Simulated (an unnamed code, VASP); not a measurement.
One calculation of Si5S, two programs

The input INCAR:

```
SYSTEM = Si5S
PREC = Accurate
ENCUT = 600
EDIFF = 1E-6
ISMEAR = 0
SIGMA = 0.1
LREAL = .False.
LASPH = .True.
NELM = 60
ALGO = Normal
ISIF = 3
LWAVE = .False.
LCHARG = .False.
GGA = PE
IBRION = 2
NSW = 100
EDIFFG = -0.01
```

Contents of KPOINTS:

```
regular mesh
0
Gamma
  18 18 4
  0 0 0
```

POSCAR

```
Si5S
1.0
    2.5793641903      0.0000000000      0.0000000000
   -1.2896820951      2.2337949144      0.0000000000
    0.0000000000      0.0000000000     16.3402341561
Si S
5 1
Direct
    0.6666666667      0.3333333333      0.8171372244
    0.3333333333      0.6666666667      0.6600255027
    0.6666666667      0.3333333333      0.5000000000
    0.3333333333      0.6666666667      0.3399744973
    0.6666666667      0.3333333333      0.1828627756
    0.3333333333      0.6666666667      0.0000000000
```

Input for the unnamed code:

```yaml
crystal:
  lattice:
    - [2.5793641903, 0.0, 0.0]
    - [-1.2896820951, 2.2337949144, 0.0]
    - [0.0, 0.0, 16.3402341561]
  atoms:
    - { symbol: Si, position: [0.6666666667, 0.3333333333, 0.8171372244] }
    - { symbol: Si, position: [0.3333333333, 0.6666666667, 0.6600255027] }
    - { symbol: Si, position: [0.6666666667, 0.3333333333, 0.5] }
    - { symbol: Si, position: [0.3333333333, 0.6666666667, 0.3399744973] }
    - { symbol: Si, position: [0.6666666667, 0.3333333333, 0.1828627756] }
    - { symbol: S, position: [0.3333333333, 0.6666666667, 0.0] }
basis:
  ecutwfc: 420
kpoints:
  mp_grid: { grid: [18, 18, 4] }
hamiltonian:
  xc: pbe
scf:
  occupations: { method: gaussian, width: 0.1 }
output:
  forces: true
  stress: true
  eigenvalues: true
  write_density: true
  write_potential: true
  elf: true
  volumetric_format: npy
relax:
  adjacent_minimum: "off"
  f_tol: 0.01
  max_steps: 80
  cell: { stress_tol: 0.05 }
```

Change from the starting cell: species swapped into the CeMg5 type (P-6m2, No. 187).

Alike in both runs: task relaxation of cell and atoms; functional PBE; k mesh 18 × 18 × 4; occupations gaussian, width 0.1 eV; no spin polarisation.

|  | VASP | unnamed code |
| --- | --- | --- |
| version | VASP 6.6.1 | unnamed code |
| potentials or method | VASP PAW PBE potentials, release 64 (Si, S), cutoff 600 eV | scalar-relativistic, plane waves, PAW |
| valence electrons in the cell | 26 | 26 |

```csv
,VASP,unnamed code,unnamed code less VASP
"gap on the k mesh at the Fermi level, each at its own relaxed structure (eV)",none,none,-
relaxed volume (Å³/atom),15.04,15.10,+0.065
relaxed length of the cell vector where the two differ most in proportion (Å),14.421,14.597,+0.1755
```

A gap of «none» marks a metal or a gap that the smearing closes.

Noted on VASP's run: too few bands were computed for a metal, which may touch its energy and stress.

How long it took:

- unnamed code: 106 s of wall time on 1 thread of an Intel Xeon 6975P-C (Granite Rapids), started by `dft run input.yaml --threads 1 --pin off --max-ram 2560MiB --backend cpu --events-out ev --progress --plain --runs-dir out`.

Each run was timed once on a host shared with other jobs, which can slow it. The unnamed code's time covers its whole relaxation, of 9 steps. The unnamed code was a development build. These times show the scale of the cost.

Refining the calculation:

The output of the VASP run above holds a warning:

```
Your highest band is occupied at some k-points! Unless you are
performing a calculation for an insulator or semiconductor, without
unoccupied bands, you have included TOO FEW BANDS!! Please increase
the parameter NBANDS in file INCAR to ensure that the highest band
is unoccupied at all k-points. It is always recommended to include
a few unoccupied bands to accelerate the convergence of
molecular-dynamics runs (even for insulators or semiconductors),
since the presence of unoccupied bands improves wavefunction
prediction and helps to suppress 'band-crossings'.
```

With 17 bands the highest one wasn't always empty. A run without an empty band can't tell whether further states should be occupied, and if they should, its results are off.

So the calculation was run again with this line in the INCAR, all else as before:

```
NBANDS = 24
```

The warning no longer appears.

|  | first run | second run |
| --- | --- | --- |
| energy per atom, σ → 0 (eV) | -4.5929 | -4.5980 |
| relaxed volume per atom (Å³) | 15.04 | 15.08 |
| relaxed length of the third cell vector (Å) | 14.421 | 14.568 |

With the change the energy per atom falls by 0.0051 eV. As far as this setting goes, the second run's values are the better ones. But the second run ends far from its input cell, whose plane waves it kept, so it should be relaxed again from there. The other settings and the input cell are as before, and weren't tested.

Both runs used VASP 6.6.1, the later one in a build with local bug fixes that don't change this comparison.
